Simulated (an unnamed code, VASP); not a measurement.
**ZrSeS in two plane-wave programs**

Aim: how closely do two programs agree when they are given the same cell, functional and k mesh? The cell is taken from a series of runs on this material, whose earlier steps may have relaxed, scaled, displaced or heated it; both programs get it as it stands.

Main program and level: unnamed code; plane waves, with VASP 6.6.1 beside it; PBEsol.

### 1. Starting point

The cell holds 3 atoms: 1 Zr, 1 S and 1 Se. Its edges and angles: a = 3.833 Å, b = 3.723 Å, c = 30.000 Å, α = 90.0°, β = 90.0°, γ = 121.0°. Vacuum lies along c.

### 2. VASP: zone-centre phonons, PBEsol

Second derivatives magnify differences that forces hide, and they need a tight electronic threshold.

Lines of VASP's logs that name or quote its potential files are left out.

INCAR reads:

```
SYSTEM = ZrSeS
PREC = Accurate
ENCUT = 500
EDIFF = 1E-08
NELM = 120
ISMEAR = 0
SIGMA = 0.01
LREAL = .FALSE.
ALGO = Normal
GGA = PS
NBANDS = 18
LASPH = .TRUE.
LORBIT = 11
LWAVE = .FALSE.
LCHARG = .FALSE.
ISIF = 2
LDIPOL = .TRUE.
IDIPOL = 3
DIPOL = 0.5 0.5 0.332
LVHAR = .TRUE.
IBRION = 8
GGA_COMPAT = .FALSE.
EFERMI = MIDGAP
NELMDL = -8
KPAR = 2
```

POSCAR reads:

```
ZrSeS
1.0
    3.8327475170      0.0000000000      0.0000000000
   -1.9163737585      3.1915929962      0.0000000000
    0.0000000000      0.0000000000     30.0000000000
Zr S Se
1 1 1
Direct
    0.9990986952      0.9981973904      0.3350157876
    0.3367757778      0.6735515556      0.3800501952
    0.6641255270      0.3282510539      0.2816006839
```

KPOINTS reads:

```
Automatic mesh
0
Gamma
12 12 1
0 0 0
```

The projector-augmented-wave data sets are Zr_sv, S and Se (PBE family, release 64).

On the command line:

```
$ mpirun -np 2 vasp_std
```

Numbers of over 12 decimals in the logs are rounded to 6 here.

Log:

```text
[banner, memory and clock lines left out]
running    2 mpi-ranks, on    1 nodes
 distrk:  each k-point on    1 cores,    2 groups
 distr:  one band on    1 cores,    1 groups

 POSCAR found type information on POSCAR ZrS Se
 POSCAR found :  3 types and       3 ions
|                                                                             |
|               ----> ADVICE to this user running VASP <----                  |
|                                                                             |
|     You enforced a specific xc type in the INCAR file but a different       |
|     [... a line on the potential file left out ...]
|     I HOPE YOU KNOW WHAT YOU ARE DOING!                                     |
|                                                                             |

 LDA part: xc-table for (Slater+PW92), standard interpolation
 POSCAR, INCAR and KPOINTS ok, starting setup
 FFT: planning ... GRIDC
 FFT: planning ... GRID_SOFT
 FFT: planning ... GRID
 WAVECAR not read
 entering main loop
       N       E                     dE             d eps       ncg     rms          rms(c)
DAV:   1     0.167490357605E+03    0.16749E+03   -0.96101E+03  1996   0.926E+02
DAV:   2    -0.149531426222E+01   -0.16899E+03   -0.16441E+03  2172   0.212E+02
DAV:   3    -0.226928645742E+02   -0.21198E+02   -0.21143E+02  2738   0.690E+01
DAV:   4    -0.234831192936E+02   -0.79025E+00   -0.78892E+00  2310   0.115E+01
DAV:   5    -0.235128671607E+02   -0.29748E-01   -0.29738E-01  2504   0.209E+00
DAV:   6    -0.235133782448E+02   -0.51108E-03   -0.51097E-03  2256   0.296E-01
DAV:   7    -0.235133942263E+02   -0.15981E-04   -0.15981E-04  2494   0.448E-02
DAV:   8    -0.235133945912E+02   -0.36499E-06   -0.36486E-06  2296   0.762E-03    0.149E+01
DAV:   9    -0.216864730354E+02    0.18269E+01   -0.61121E+00  1700   0.137E+01    0.653E+00
DAV:  10    -0.216075218003E+02    0.78951E-01   -0.60890E-01  2332   0.421E+00    0.246E+00
DAV:  11    -0.216041742896E+02    0.33475E-02   -0.70441E-02  2112   0.162E+00    0.601E-01
DAV:  12    -0.216026570448E+02    0.15172E-02   -0.78767E-03  2032   0.629E-01    0.281E-01
DAV:  13    -0.216020866445E+02    0.57040E-03   -0.12762E-03  2200   0.231E-01    0.107E-01
DAV:  14    -0.216019059154E+02    0.18073E-03   -0.15688E-04  2232   0.656E-02    0.468E-02
[...]
DAV:  23    -0.216023991821E+02   -0.91187E-05   -0.22646E-07  1888   0.130E-03    0.368E-04
DAV:  24    -0.216024048921E+02   -0.57099E-05   -0.19044E-07  1958   0.103E-03    0.511E-04
DAV:  25    -0.216024076486E+02   -0.27565E-05   -0.55915E-08  1902   0.586E-04    0.180E-04
DAV:  26    -0.216024087001E+02   -0.10515E-05   -0.13351E-08  1744   0.295E-04    0.252E-04
DAV:  27    -0.216024090856E+02   -0.38556E-06   -0.12377E-09  1708   0.166E-04    0.744E-05
DAV:  28    -0.216024091944E+02   -0.10875E-06    0.50248E-10  1508   0.805E-05    0.337E-05
DAV:  29    -0.216024092475E+02   -0.53156E-07    0.76520E-10  1374   0.519E-05    0.104E-05
DAV:  30    -0.216024092552E+02   -0.76914E-08    0.95218E-10  1200   0.202E-05
   1 F= -.21602409E+02 E0= -.21602409E+02  d E =0.000000E+00
 Linear response reoptimize wavefunctions to high precision
DAV:   1    -0.216024092597E+02   -0.44774E-08    0.95372E-10  1390   0.156E-05
DAV:   2    -0.216024092597E+02    0.30923E-10    0.97055E-10  1068   0.412E-06
 Linear response DOF=           9
 Linear response progress:
  Degree of freedom:   1/  9
       N       E                     dE             d eps       ncg     rms          rms(c)
RMM:   1    -0.719732280210E+00   -0.71973E+00    0.29902E+00  2938   0.146E+01
RMM:   2    -0.667084906838E+00    0.52647E-01   -0.22103E-01  4283   0.288E+00    0.228E-01
RMM:   3    -0.669317480855E+00   -0.22326E-02   -0.39398E-02  5137   0.916E-01    0.961E-02
RMM:   4    -0.671750865346E+00   -0.24334E-02   -0.91072E-03  6498   0.333E-01    0.556E-02
RMM:   5    -0.672128470511E+00   -0.37761E-03   -0.65682E-04  6618   0.111E-01    0.234E-02
RMM:   6    -0.672067767394E+00    0.60703E-04   -0.14054E-04  6732   0.563E-02    0.446E-03
RMM:   7    -0.672039999037E+00    0.27768E-04   -0.50682E-05  7061   0.304E-02    0.174E-03
[...]
RMM:  11    -0.104305674638E+00   -0.44155E-06   -0.66270E-06  4100   0.558E-04    0.874E-05
RMM:  12    -0.104305722859E+00   -0.48221E-07   -0.11975E-06  4205   0.284E-04    0.577E-05
RMM:  13    -0.104305642957E+00    0.79902E-07   -0.14481E-06  4076   0.143E-04    0.125E-05
RMM:  14    -0.104305647973E+00   -0.50160E-08   -0.76600E-07  4130   0.770E-05    0.139E-05
RMM:  15    -0.104305648360E+00   -0.38712E-09   -0.48489E-07  4065   0.423E-05    0.681E-06
RMM:  16    -0.104305693043E+00   -0.44682E-07   -0.13753E-07  3711   0.324E-05    0.100E-05
RMM:  17    -0.104305688079E+00    0.49641E-08   -0.66779E-08  3993   0.180E-05    0.565E-06
 first order change of Fermi-energy  -0.36020E+00
 force on displaced ion       2 direction 2 :  -0.000  -4.848  -0.331
 Linear response progress:
  Degree of freedom:   6/  9
       N       E                     dE             d eps       ncg     rms          rms(c)
RMM:   1    -0.161679178159E+00   -0.16168E+00   -0.17310E-01  4071   0.187E+00
RMM:   2    -0.133837680305E+00    0.27841E-01   -0.19024E-02  3098   0.624E-01    0.254E-01
[...]
RMM:  23    -0.132273423567E+00   -0.17211E-07    0.11663E-08  3839   0.794E-06    0.866E-07
RMM:  24    -0.132273461444E+00   -0.37878E-07   -0.28558E-09  3511   0.721E-06    0.141E-06
RMM:  25    -0.132273479193E+00   -0.17749E-07   -0.41588E-09  3784   0.432E-06    0.823E-07
RMM:  26    -0.132273508562E+00   -0.29369E-07   -0.44830E-09  3558   0.379E-06    0.397E-07
RMM:  27    -0.132273523588E+00   -0.15026E-07   -0.77064E-10  3320   0.326E-06    0.389E-07
RMM:  28    -0.132273533343E+00   -0.97547E-08   -0.37959E-09  3072   0.303E-06    0.238E-07
 first order change of Fermi-energy  -0.13287E+01
 force on displaced ion       2 direction 3 :   0.000  -0.343  -2.124
 Linear response progress:
  Degree of freedom:   7/  9
       N       E                     dE             d eps       ncg     rms          rms(c)
RMM:   1    -0.859242769049E-01   -0.85924E-01   -0.20434E-02  6819   0.124E+00
RMM:   2    -0.795426518861E-01    0.63816E-02   -0.77335E-03  5246   0.374E-01    0.905E-02
RMM:   3    -0.798848175557E-01   -0.34217E-03   -0.10301E-03  5731   0.128E-01    0.524E-02
RMM:   4    -0.803087061504E-01   -0.42389E-03   -0.32453E-04  5590   0.802E-02    0.100E-02
RMM:   5    -0.802914132547E-01    0.17293E-04   -0.10613E-04  6228   0.328E-02    0.601E-03
RMM:   6    -0.802962752201E-01   -0.48620E-05   -0.19904E-05  6615   0.144E-02    0.333E-03
RMM:   7    -0.803075728069E-01   -0.11298E-04   -0.16716E-06  6774   0.646E-03    0.215E-03
RMM:   8    -0.803111610585E-01   -0.35883E-05   -0.87166E-06  6673   0.347E-03    0.487E-04
RMM:   9    -0.803131771376E-01   -0.20161E-05    0.94905E-06  6960   0.174E-03    0.312E-04
RMM:  10    -0.803132807480E-01   -0.10361E-06   -0.20060E-06  7060   0.863E-04    0.102E-04
RMM:  11    -0.803135038828E-01   -0.22313E-06    0.28241E-06  7079   0.449E-04    0.718E-05
RMM:  12    -0.803133814019E-01    0.12248E-06   -0.61198E-07  7133   0.237E-04    0.976E-06
RMM:  13    -0.803133934092E-01   -0.12007E-07    0.62198E-07  7159   0.124E-04    0.132E-05
RMM:  14    -0.803134187567E-01   -0.25347E-07   -0.28595E-07  7132   0.675E-05    0.609E-06
RMM:  15    -0.803134307696E-01   -0.12013E-07    0.21778E-07  7240   0.363E-05    0.277E-06
RMM:  16    -0.803134380515E-01   -0.72819E-08   -0.91628E-08  7024   0.195E-05    0.155E-06
 first order change of Fermi-energy  -0.37601E-03
 force on displaced ion       3 direction 1 :  -3.256  -0.006   0.001
 Linear response progress:
  Degree of freedom:   8/  9
       N       E                     dE             d eps       ncg     rms          rms(c)
RMM:   1    -0.852409032198E-01   -0.85241E-01   -0.22655E-02  3968   0.124E+00
RMM:   2    -0.787749038558E-01    0.64660E-02   -0.81422E-03  3111   0.381E-01    0.913E-02
RMM:   3    -0.791334961042E-01   -0.35859E-03   -0.11623E-03  3384   0.131E-01    0.535E-02
RMM:   4    -0.795528197221E-01   -0.41932E-03   -0.33378E-04  3237   0.814E-02    0.995E-03
RMM:   5    -0.795389722681E-01    0.13847E-04   -0.10724E-04  3720   0.332E-02    0.654E-03
RMM:   6    -0.795413751270E-01   -0.24029E-05   -0.21320E-05  3871   0.148E-02    0.318E-03
RMM:   7    -0.795519914112E-01   -0.10616E-04   -0.32448E-06  3918   0.672E-03    0.167E-03
RMM:   8    -0.795547192767E-01   -0.27279E-05   -0.10119E-05  3916   0.352E-03    0.563E-04
RMM:   9    -0.795565907991E-01   -0.18715E-05    0.40339E-06  4064   0.185E-03    0.237E-04
RMM:  10    -0.795570253388E-01   -0.43454E-06   -0.17187E-06  4044   0.950E-04    0.823E-05
RMM:  11    -0.795569050152E-01    0.12032E-06    0.16413E-06  4149   0.494E-04    0.506E-05
RMM:  12    -0.795570898993E-01   -0.18488E-06   -0.96315E-07  4032   0.272E-04    0.318E-05
RMM:  13    -0.795570542533E-01    0.35646E-07    0.39929E-07  4145   0.149E-04    0.163E-05
RMM:  14    -0.795570038013E-01    0.50452E-07   -0.33461E-07  4142   0.814E-05    0.122E-05
RMM:  15    -0.795570555820E-01   -0.51781E-07    0.49192E-08  3780   0.498E-05    0.797E-06
RMM:  16    -0.795570644538E-01   -0.88718E-08   -0.56554E-08  4054   0.290E-05    0.513E-06
 first order change of Fermi-energy  -0.93010E-01
 force on displaced ion       3 direction 2 :  -0.000  -3.589  -0.461
 Linear response progress:
  Degree of freedom:   9/  9
       N       E                     dE             d eps       ncg     rms          rms(c)
RMM:   1    -0.135002751595E+00   -0.13500E+00   -0.85838E-02  4079   0.152E+00
RMM:   2    -0.111032411503E+00    0.23970E-01   -0.10251E-02  3112   0.540E-01    0.193E-01
RMM:   3    -0.109459279233E+00    0.15731E-02   -0.52174E-03  3023   0.256E-01    0.108E-01
RMM:   4    -0.109455661260E+00    0.36180E-05   -0.56050E-04  3372   0.103E-01    0.668E-02
RMM:   5    -0.109656884316E+00   -0.20122E-03   -0.20291E-04  3529   0.548E-02    0.197E-02
RMM:   6    -0.109745116095E+00   -0.88232E-04   -0.57786E-05  3723   0.266E-02    0.878E-03
RMM:   7    -0.109802985679E+00   -0.57870E-04   -0.13428E-05  3741   0.144E-02    0.469E-03
RMM:   8    -0.109866484291E+00   -0.63499E-04   -0.63655E-06  3508   0.925E-03    0.225E-03
RMM:   9    -0.109884113531E+00   -0.17629E-04   -0.45252E-06  3894   0.448E-03    0.110E-03
RMM:  10    -0.109918427945E+00   -0.34314E-04   -0.32085E-06  3491   0.352E-03    0.635E-04
RMM:  11    -0.109936542369E+00   -0.18114E-04   -0.25836E-06  3715   0.255E-03    0.419E-04
RMM:  12    -0.109942144099E+00   -0.56017E-05   -0.11152E-06  3893   0.143E-03    0.232E-04
RMM:  13    -0.109944452170E+00   -0.23081E-05    0.43604E-07  3855   0.899E-04    0.144E-04
RMM:  14    -0.109944610542E+00   -0.15837E-06   -0.47954E-07  3624   0.880E-04    0.108E-04
[...]
RMM:  20    -0.109941137878E+00    0.17433E-06   -0.10146E-07  3649   0.363E-05    0.417E-06
RMM:  21    -0.109941126689E+00    0.11189E-07   -0.48900E-08  4058   0.197E-05    0.495E-06
RMM:  22    -0.109941143565E+00   -0.16876E-07   -0.42202E-08  3960   0.102E-05    0.248E-06
RMM:  23    -0.109941163259E+00   -0.19694E-07   -0.15880E-08  3489   0.873E-06    0.840E-07
RMM:  24    -0.109941181193E+00   -0.17934E-07   -0.18208E-08  3868   0.477E-06    0.566E-07
RMM:  25    -0.109941240378E+00   -0.59185E-07   -0.18057E-08  3379   0.452E-06    0.217E-07
RMM:  26    -0.109941271071E+00   -0.30694E-07   -0.91288E-09  3277   0.315E-06    0.325E-07
RMM:  27    -0.109941282046E+00   -0.10975E-07   -0.31017E-09  3085   0.279E-06    0.988E-08
 first order change of Fermi-energy  -0.57240E+00
 force on displaced ion       3 direction 3 :   0.000  -0.502  -2.475
 Linear response finished
```

Hardware: 2 MPI ranks of Intel Xeon 6975P-C (Granite Rapids), shared host.

From OUTCAR (step 2):

```text
ion  position               nearest neighbor table
   1  0.999  0.998  0.335-   2 2.54   2 2.56   2 2.56   3 2.67   3 2.71   3 2.71
   2  0.337  0.674  0.380-   1 2.54   1 2.56   1 2.56
   3  0.664  0.328  0.282-   1 2.67   1 2.71   1 2.71

  LATTYP: Found a base centered orthorhombic cell.
 ALAT       =     3.8327475170
 B/A-ratio  =     1.6654334688
 C/A-ratio  =     7.8272831349

 Subroutine GETGRP returns: Found  2 space group operations
 (whereof  2 operations were pure point group operations)

The static configuration has the point symmetry C_1h.

 Found     43 irreducible k-points:

   k-points           NKPTS =     43   k-points in BZ     NKDIM =     43   number of bands    NBANDS=     18

   dimension x,y,z NGX =    28 NGY =   28 NGZ =  224
   dimension x,y,z NGXF=    56 NGYF=   56 NGZF=  448

   ENCUT  =  500.0 eV  36.75 Ry    6.06 a.u.   6.99  6.79 54.70*2*pi/ulx,y,z

   NELECT =      24.0000    total number of electrons

 k-points in reciprocal lattice and weights: Automatic mesh
   0.00000000  0.00000000  0.00000000       0.007
   0.08333333  0.00000000  0.00000000       0.028
   0.16666667  0.00000000  0.00000000       0.028
   0.25000000  0.00000000  0.00000000       0.028
   0.33333333  0.00000000  0.00000000       0.028
   0.41666667  0.00000000  0.00000000       0.028
   0.50000000  0.00000000  0.00000000       0.014
   0.00000000  0.08333333  0.00000000       0.014
   0.08333333  0.08333333  0.00000000       0.028
[...]
0.16666667  0.41666667  0.00000000       0.014
   0.00000000  0.50000000  0.00000000       0.007

 dipolmoment           0.000000      0.000000     -0.006892 electrons x Angstroem

 average (electrostatic) potential at core
       1 -87.8040       2 -94.7078       3 -60.9393

  Total       -1.9409832     -0.3925060      0.0438954      0.0000000      0.0037467      0.0000000
  in kB       -8.4740964     -1.7136333      0.1916421      0.0000000      0.0163577      0.0000000
  external PRESSURE =      -3.3320292 kB  Pullay stress =       0.0000000 kB

  energy-cutoff  :      500.00
  volume of cell :      366.98
      direct lattice vectors                 reciprocal lattice vectors
     3.832747517  0.000000000  0.000000000     0.260909438  0.156661580  0.000000000
    -1.916373759  3.191592996  0.000000000     0.000000000  0.313323159  0.000000000
     0.000000000  0.000000000 30.000000000     0.000000000  0.000000000  0.033333333

 POSITION                                       TOTAL-FORCE (eV/Angst)
 -----------------------------------------------------------------------------------
      1.91637      3.18584     10.05047         0.000000      0.000304      0.005894
      0.00000      2.14970     11.40151         0.000000      0.001155      0.017821
      1.91637      1.04764      8.44802         0.000000     -0.001459     -0.023715
 -----------------------------------------------------------------------------------
    total drift:                               -0.000000      0.000038      0.000105

 Eigenvectors and eigenvalues of the dynamical matrix
 ----------------------------------------------------

   1 f  =   10.692996 THz    67.186078 2PiTHz  356.679969 cm-1    44.222660 meV
             X         Y         Z           dx          dy          dz
      1.916374  3.185840 10.050474     0.000000    0.029705    0.959593
      0.000000  2.149702 11.401506     0.000000   -0.030041   -0.262052
      1.916374  1.047644  8.448021    -0.000000   -0.012813   -0.092525

   2 f  =    7.041320 THz    44.241919 2PiTHz  234.873156 cm-1    29.120547 meV
             X         Y         Z           dx          dy          dz
      1.916374  3.185840 10.050474    -0.000000    0.053820   -0.127087
      0.000000  2.149702 11.401506     0.000000   -0.253077   -0.673024
      1.916374  1.047644  8.448021    -0.000000    0.103079    0.673288

   3 f  =    6.601789 THz    41.480265 2PiTHz  220.211985 cm-1    27.302794 meV
             X         Y         Z           dx          dy          dz
      1.916374  3.185840 10.050474     0.000000   -0.233639   -0.001446
      0.000000  2.149702 11.401506    -0.000000    0.878389   -0.190064
      1.916374  1.047644  8.448021     0.000000   -0.308775    0.205858

   4 f  =    6.539739 THz    41.090389 2PiTHz  218.142197 cm-1    27.046173 meV
             X         Y         Z           dx          dy          dz
      1.916374  3.185840 10.050474    -0.241639   -0.000000    0.000000
      0.000000  2.149702 11.401506     0.914758    0.000000   -0.000000
      1.916374  1.047644  8.448021    -0.323773   -0.000000    0.000000

   5 f  =    3.579345 THz    22.489685 2PiTHz  119.394085 cm-1    14.802973 meV
             X         Y         Z           dx          dy          dz
      1.916374  3.185840 10.050474    -0.000000    0.700603   -0.043111
      0.000000  2.149702 11.401506     0.000000   -0.066648   -0.031761
      1.916374  1.047644  8.448021     0.000000   -0.708301   -0.012502

   6 f  =    3.338860 THz    20.978677 2PiTHz  111.372384 cm-1    13.808410 meV
             X         Y         Z           dx          dy          dz
      1.916374  3.185840 10.050474     0.702785    0.000000   -0.000000
      0.000000  2.149702 11.401506    -0.065094    0.000000   -0.000000
      1.916374  1.047644  8.448021    -0.708417   -0.000000   -0.000000

   7 f/i=    0.005322 THz     0.033441 2PiTHz    0.177531 cm-1     0.022011 meV
             X         Y         Z           dx          dy          dz
      1.916374  3.185840 10.050474    -0.000000    0.670599    0.000073
      0.000000  2.149702 11.401506    -0.000000    0.398293   -0.000063
      1.916374  1.047644  8.448021    -0.000000    0.625827    0.000244

   8 f/i=    0.011688 THz     0.073441 2PiTHz    0.389884 cm-1     0.048339 meV
             X         Y         Z           dx          dy          dz
      1.916374  3.185840 10.050474     0.669106    0.000000    0.000000
      0.000000  2.149702 11.401506     0.398724    0.000000   -0.000000
      1.916374  1.047644  8.448021     0.627149    0.000000    0.000000

   9 f/i=    5.966301 THz    37.487374 2PiTHz  199.014375 cm-1    24.674627 meV
             X         Y         Z           dx          dy          dz
      1.916374  3.185840 10.050474     0.000000    0.032960    0.247324
      0.000000  2.149702 11.401506     0.000000   -0.020084    0.664255
      1.916374  1.047644  8.448021     0.000000   -0.022773    0.703980

 ELASTIC MODULI CONTR FROM IONIC RELAXATION (kBar)
 Direction    XX          YY          ZZ          XY          YZ          ZX
 --------------------------------------------------------------------------------
 XX         -86.3823    -55.7100   -117.6758     -0.0000     40.0604      0.0000
 YY         -55.7100    -97.9088   -121.6603      0.0000    -56.5229     -0.0000
 ZZ        -117.6758   -121.6603   -194.9611     -0.0000     -6.7924      0.0000
 XY          -0.0000      0.0000     -0.0000    -14.3927      0.0000     39.6846
 YZ          40.0604    -56.5229     -6.7924      0.0000   -139.1590     -0.0000
 ZX           0.0000     -0.0000      0.0000     39.6846     -0.0000   -113.2711
 --------------------------------------------------------------------------------

 vacuum level on the upper side and lower side of the slab         1.985         2.087
```

The gap is read on the k-mesh alone, so it is an upper bound where the band edges lie off the mesh. Energies printed during the response cycles are not total energies of the cell. The PAW data sets were made with PBE, which is usual practice but a small mismatch for other functionals.

### Going back: the dipole correction in a response run

The input of VASP's phonon run in step 2 combines linear response (IBRION = 8) with the dipole correction (LDIPOL). VASP doesn't warn of that, but in this version the combination can spoil the modes that move atoms along the normal. The modes show it: a free slab can be moved in any direction at no cost, so three of them must be zero, yet only two lie within 10 cm⁻¹ of zero.

The rerun leaves the dipole correction out. Changes to INCAR:

```diff
-LDIPOL = .TRUE.
-IDIPOL = 3
-DIPOL = 0.5 0.5 0.332
-LVHAR = .TRUE.
-KPAR = 2
+KPAR = 16
```

KPAR shares the k points among the ranks. Before and after:

| run | LDIPOL |
| --- | --- |
| first run | on |
| rerun | off |
| finite displacements | on |

The modes in cm⁻¹, with imaginary ones negative and each column sorted, so that a row need not be the same vibration throughout:

| no. | first run | rerun | finite displacements |
| --- | --- | --- | --- |
| 1 | -199.0 | -0.1 | -0.1 |
| 2 | -0.4 | 0.0 | -0.1 |
| 3 | -0.2 | 0.0 | 0.0 |
| 4 | 111.4 | 111.0 | 111.1 |
| 5 | 119.4 | 117.9 | 118.0 |
| 6 | 218.1 | 218.1 | 218.1 |
| 7 | 220.2 | 220.2 | 220.2 |
| 8 | 234.9 | 221.6 | 221.7 |
| 9 | 356.7 | 305.6 | 306.2 |

Finite displacements (IBRION = 6) are an independent check, and do work with the dipole correction. Row by row, the rerun and that check differ by at most 0.7 cm⁻¹. Differences are taken before rounding. The first run was on 2 MPI ranks of Intel Xeon 6975P-C (Granite Rapids), shared host. The new runs used another build of VASP 6.6.1, on 16 MPI ranks of AMD EPYC (Zen 4) in a virtual machine, shared host.

Row by row, the first run and the rerun differ most at no. 1 (-199.0 against -0.1 cm⁻¹), no. 8 (234.9 against 221.6 cm⁻¹) and no. 9 (356.7 against 305.6 cm⁻¹). These values supersede the first ones. Other numbers and conclusions above still rest on the first settings, and may be off too.

(Part 1 of 2 ends here.)

[Lines on the potential files, build, host, timing and source positions are cut from VASP's logs without a mark.]

[Logs are printed without paths, hosts, clocks, repeated set-up lines and the standing remarks that a program may print on its own settings, such as how far it seeks lower states.]

[Hosts, paths, dates, database ids (printed as entryN), source tags and the programs' standing remarks are cut or masked in the printed files.]

[VASP runs that did not converge can be left out without a line of their own.]
